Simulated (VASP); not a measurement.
Set up this calculation in VASP 6.6.1, as the native input.

```yaml
Task: relaxation of cell and atoms
Functional: PBE
Potentials_or_basis: VASP PAW PBE potentials, release 64 (Al, B, P)
Cutoff: 520 eV
k_mesh: 7 × 7 × 3
Occupations: gaussian, width 0.15 eV
Spin: no spin polarisation
Further_INCAR_settings: PREC = Normal; LREAL = Auto; ALGO = Fast; EDIFF = 1e-05; ISYM = 0; IBRION = 2; EDIFFG = -0.03; NSW = 110; ISIF = 3
```

The structure of AlB3P4 lies in POSCAR:

```
AlB3P4
1.0
    3.2845941000     -0.0221471700     -0.0061113700
   -0.0221471700      3.3622084900      0.0048742200
   -0.0179733300      0.0143349300      9.8879052100
Al B P
1 3 4
Direct
    0.0371204000      0.0003295300      0.9962365600
    0.5183009100      0.5025694800      0.7171053500
    0.9563965700      0.9657052300      0.5029876400
    0.4826972100      0.5141651400      0.2890723600
    0.9552356700      0.4719326300      0.6187889500
    0.5025805300      0.9701248100      0.3941742000
    0.9813678600      0.4356929800      0.1577861600
    0.5138066100      0.9749528800      0.8307331800
```

The cell was built by a generator and needn't be a form met in nature.

The input as run:

INCAR

```
PREC = Normal
ENCUT = 520
EDIFF = 1E-5
ISMEAR = 0
SIGMA = 0.15
LREAL = Auto
LASPH = T
NELM = 80
ALGO = Fast
ISIF = 3
LWAVE = F
LCHARG = F
GGA = PE
IBRION = 2
NSW = 110
EDIFFG = -0.03
ISYM = 0
KPAR = 2
```

KPOINTS

```
regular mesh
0
Gamma
  7 7 3
```

Potentials or basis: VASP PAW PBE potentials, release 64 (Al, B, P).

Launch:

```bash
$ cat potpaw_PBE.64/Al/POTCAR potpaw_PBE.64/B/POTCAR potpaw_PBE.64/P/POTCAR > POTCAR
$ mpirun -np 2 vasp_std > vasp.out
```

Results of the run:

```
Relaxed volume                         : 13.75 Å³/atom
Relaxed cell                           : a = 3.344 Å, b = 3.345 Å, c = 9.832 Å, α = 90.00°, β = 90.06°, γ = 90.02°
Space group after relaxing (to 0.05 Å) : P-4m2 (No. 115)
Energy gained by relaxing              : 195.2 meV/atom
Ionic steps                            : 19
Pressure after relaxing                : 0.0 GPa
Largest force after relaxing           : 0.029 eV/Å
Band gap on the k mesh                 : 0.49 eV, indirect (least direct gap 0.59 eV)
```

Caveat: an odd mesh through Γ misses points on the zone boundary, where band edges often lie.

It took 2.7 min on 2 MPI ranks on Intel(R) Xeon(R) 6975P-C (Granite Rapids), on a shared host, peak memory 0.21 GiB a rank.

Follow-up:

There is a warning in the output of the VASP run above:

```
You have a (more or less) 'small supercell' and for smaller cells
it is recommended to use the reciprocal-space projection scheme!
The real-space optimization is not efficient for small cells and it
is also less accurate ...
Therefore, set LREAL=.FALSE. in the INCAR file.
```

LREAL = Auto evaluates the projectors on a real-space grid. That approximation is meant to save time in large cells, and LREAL = .FALSE. avoids its error.

So the calculation was run again with this line in the INCAR, all else as before:

```
LREAL = .FALSE.
```

The warning no longer appears.

|  | first run | second run |
| --- | --- | --- |
| relaxed volume per atom (Å³) | 13.75 | 13.75 |
| relaxed length of the first cell vector (Å) | 3.344 | 3.344 |
| relaxed length of the second cell vector (Å) | 3.345 | 3.345 |
| relaxed length of the third cell vector (Å) | 9.832 | 9.832 |
| gap on the k mesh (eV) | 0.49 | 0.49 |

Here the values hardly move, which could only be known by checking.

Both runs used VASP 6.6.1, the later one in a build with local bug fixes. The second took 259 s on one core of an Intel Xeon 6975P-C, on a shared host.
